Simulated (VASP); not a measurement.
Crystal: TiSn.

```xyz
8
Lattice="3.9928 -4.7620 0.0409 4.0383 4.8000 -0.1825 -0.0724 -0.0953 4.1912" Properties=species:S:1:pos:R:3 pbc="T T T"
Ti    1.9614    0.0205    0.0109
Ti    3.9538    2.3034   -0.0596
Ti    3.9367   -2.3486    0.1215
Ti    6.1018   -0.0121   -0.0566
Sn    7.9002    0.0403    2.0177
Sn    5.8400   -2.4801    2.1013
Sn    2.0199   -2.3832    1.9962
Sn    4.0980   -0.0494    1.9904
```

The cell was built by a generator and needn't be a form met in nature.

```yaml
Program: VASP 6.6.1
Task: relaxation of cell and atoms
Functional: PBE
Potentials_or_basis: VASP PAW PBE potentials, release 64 (Ti_sv, Sn_d)
Cutoff: 520 eV
k_mesh: 4 × 4 × 6
Occupations: gaussian, width 0.15 eV
Spin: no spin polarisation
```

At the start: pressure 0.2 GPa; volume 20.10 Å³/atom.

Task: How do energy, volume and symmetry change on relaxing?

Result: Over 17 steps the energy falls by 63.1 meV/atom and the volume is 19.89 Å³/atom (-1.0 %); space group C2/m (No. 12, to 0.05 Å).

Step by step:
```tsv
step	energy change (eV)	largest force (eV/Å)	pressure (GPa)	volume (Å³)
1	0.0000	1.7162	0.19	160.79
2	-0.3440	0.7312	-1.13	161.31
3	-0.3993	0.3901	-1.45	161.58
4	-0.4425	0.3064	1.30	156.95
5	-0.4431	0.3100	1.09	157.37
6	-0.4757	0.2509	0.43	158.35
7	-0.4813	0.2975	0.10	158.90
8	-0.4940	0.1889	-0.26	159.51
9	-0.4954	0.1185	-0.51	159.90
10	-0.5011	0.0909	0.25	158.64
11	-0.5010	0.0845	0.24	158.73
12	-0.5038	0.0563	-0.05	159.20
13	-0.5040	0.0650	-0.02	159.13
14	-0.5041	0.0607	-0.05	159.14
15	-0.5040	0.0568	-0.09	159.16
16	-0.5041	0.0632	-0.03	159.15
17	-0.5050	0.0255	-0.06	159.13
```

Final structure:
```yaml
crystal:
  lattice:
    - [4.03539, -4.81761, 0.21639]
    - [4.03102, 4.81704, -0.22179]
    - [-0.00177, -0.19131, 4.10385]
  atoms:
    - { symbol: Ti, position: [0.24981, 0.24586, 0.00809] }
    - { symbol: Ti, position: [0.25016, 0.74632, 0.00786] }
    - { symbol: Ti, position: [0.74950, 0.24568, 0.00784] }
    - { symbol: Ti, position: [0.74941, 0.74506, 0.00795] }
    - { symbol: Sn, position: [0.99738, 0.99609, 0.50772] }
    - { symbol: Sn, position: [0.99904, 0.49598, 0.50788] }
    - { symbol: Sn, position: [0.49753, 0.99778, 0.50677] }
    - { symbol: Sn, position: [0.49845, 0.49719, 0.50785] }
```

Time and hardware: the PBE cell relaxation behind this (8 atoms in its input) took 25 min (wall time) on 4 MPI ranks of Intel Xeon Platinum 8559C (Emerald Rapids). The command was `mpirun -np 4 vasp_std > vasp.out`. The host was shared with other jobs, which can slow a run.

A closer look at the VASP input:

The output of the VASP run above holds a warning:

```
You have a (more or less) 'small supercell' and for smaller cells
it is recommended to use the reciprocal-space projection scheme!
The real-space optimization is not efficient for small cells and it
is also less accurate ...
Therefore, set LREAL=.FALSE. in the INCAR file.
```

LREAL = Auto evaluates the projectors on a real-space grid. That approximation is meant to save time in large cells, and LREAL = .FALSE. avoids its error.

So the calculation was run again with this line in the INCAR, all else as before:

```
LREAL = .FALSE.
```

The warning no longer appears.

|  | first run | second run |
| --- | --- | --- |
| relaxed volume per atom (Å³) | 19.89 | 19.89 |

Here the values hardly move, which could only be known by checking.

Both runs used VASP 6.6.1, the later one in a build with local bug fixes. The second took 83 min on one core of an Intel Xeon 6975P-C, on a shared host.
